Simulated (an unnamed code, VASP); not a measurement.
# Si2GeC3: VASP beside the unnamed code

The input INCAR:

```
SYSTEM = Si2GeC3
ALGO     = Normal         ! electronic algorithm
EDIFF    = 1E-6           ! SCF threshold, eV
EDIFFG   = -0.01          ! ionic threshold
ENCUT    = 600            ! plane-wave cutoff, eV
GGA      = PE             ! functional
IBRION   = 2              ! ionic algorithm
ISIF     = 3              ! what is computed and relaxed
ISMEAR   = 0              ! smearing method
LASPH    = .TRUE.         ! aspherical terms in the spheres
LCHARG   = .FALSE.        ! write CHGCAR
LREAL    = .FALSE.        ! projectors in reciprocal space
LWAVE    = .FALSE.        ! write WAVECAR
NELM     = 100            ! most SCF steps
NSW      = 100            ! ionic steps
PREC     = Accurate       ! precision mode
SIGMA    = 0.1            ! smearing width, eV
```

KPOINTS

```
k-points
0
G
  14 14 4
  0 0 0
```

POSCAR

```
Si2GeC3
1.0
    2.8066959965      0.0000000000      0.0000000000
    0.0000000000      2.8066959965      0.0000000000
    0.0000000000      0.0000000000      8.8561930760
Si Ge C
2 1 3
Direct
    0.0000000000      0.0000000000      0.2785917810
    0.0000000000      0.0000000000      0.7214082190
    0.0000000000      0.0000000000      0.0000000000
    0.5000000000      0.5000000000      0.3444107596
    0.5000000000      0.5000000000      0.5000000000
    0.5000000000      0.5000000000      0.6555892404
```

Input for the unnamed code:

```yaml
crystal:
  lattice:
    - [2.8066959965, 0.0, 0.0]
    - [0.0, 2.8066959965, 0.0]
    - [0.0, 0.0, 8.856193076]
  atoms:
    - { symbol: Si, position: [0.0, 0.0, 0.278591781] }
    - { symbol: Si, position: [0.0, 0.0, 0.721408219] }
    - { symbol: Ge, position: [0.0, 0.0, 0.0] }
    - { symbol: C, position: [0.5, 0.5, 0.3444107596] }
    - { symbol: C, position: [0.5, 0.5, 0.5] }
    - { symbol: C, position: [0.5, 0.5, 0.6555892404] }
basis:
  ecutwfc: 420
kpoints:
  mp_grid: { grid: [14, 14, 4] }
hamiltonian:
  xc: pbe
scf:
  occupations: { method: gaussian, width: 0.1 }
output:
  forces: true
  stress: true
  eigenvalues: true
  write_density: true
  write_potential: true
  elf: true
  volumetric_format: npy
relax:
  adjacent_minimum: "off"
  f_tol: 0.01
  max_steps: 80
  cell: { stress_tol: 0.05 }
```

Change from the starting cell: species swapped into the Al3Ni2Pt type (P4/mmm, No. 123).

Alike in both runs: task relaxation of cell and atoms; functional PBE; k mesh 14 × 14 × 4; occupations gaussian, width 0.1 eV; no spin polarisation.

|  | VASP | unnamed code |
| --- | --- | --- |
| version | VASP 6.6.1 | unnamed code |
| potentials or method | VASP PAW PBE potentials, release 64 (Si, Ge_d, C), cutoff 600 eV | scalar-relativistic, plane waves, PAW |
| valence electrons in the cell | 34 | 34 |

|  | VASP | unnamed code | unnamed code less VASP |
| --- | --- | --- | --- |
| gap on the k mesh at the Fermi level, each at its own relaxed structure (eV) | none | none | - |
| relaxed volume (Å³/atom) | 11.55 | 11.57 | +0.016 |
| relaxed cell length with the largest relative difference (Å) | 2.807 | 2.808 | +0.0013 |

A gap of «none» marks a metal or a gap that the smearing closes.

Noted on VASP's run: too few bands were computed for a metal, which may touch its energy and stress.

Run times:

- unnamed code: 81 s of wall time on 1 thread of an Arm Neoverse V1, started by `dft run input.yaml --threads 1 --pin off --max-ram 2560MiB --backend cpu --events-out ev --progress --plain --runs-dir out`.

Each run was timed once on a host shared with other jobs, which can slow it. The unnamed code's time covers its whole relaxation, of 8 steps. The unnamed code was a development build. These times show the scale of the cost.

A second look at the settings:

The output of the VASP run above holds a warning:

```
Your highest band is occupied at some k-points! Unless you are
performing a calculation for an insulator or semiconductor, without
unoccupied bands, you have included TOO FEW BANDS!! Please increase
the parameter NBANDS in file INCAR to ensure that the highest band
is unoccupied at all k-points. It is always recommended to include
a few unoccupied bands to accelerate the convergence of
molecular-dynamics runs (even for insulators or semiconductors),
since the presence of unoccupied bands improves wavefunction
prediction and helps to suppress 'band-crossings'.
```

With 21 bands the highest one wasn't always empty. A run without an empty band can't tell whether further states should be occupied, and if they should, its results are off.

So the calculation was run again with this line in the INCAR, all else as before:

```
NBANDS = 30
```

The warning no longer appears.

|  | first run | second run |
| --- | --- | --- |
| relaxed volume per atom (Å³) | 11.55 | 11.55 |
| relaxed length of the first cell vector (Å) | 2.807 | 2.806 |

Here the values hardly move, which could only be known by checking.

Both runs used VASP 6.6.1, the later one in a build with local bug fixes.
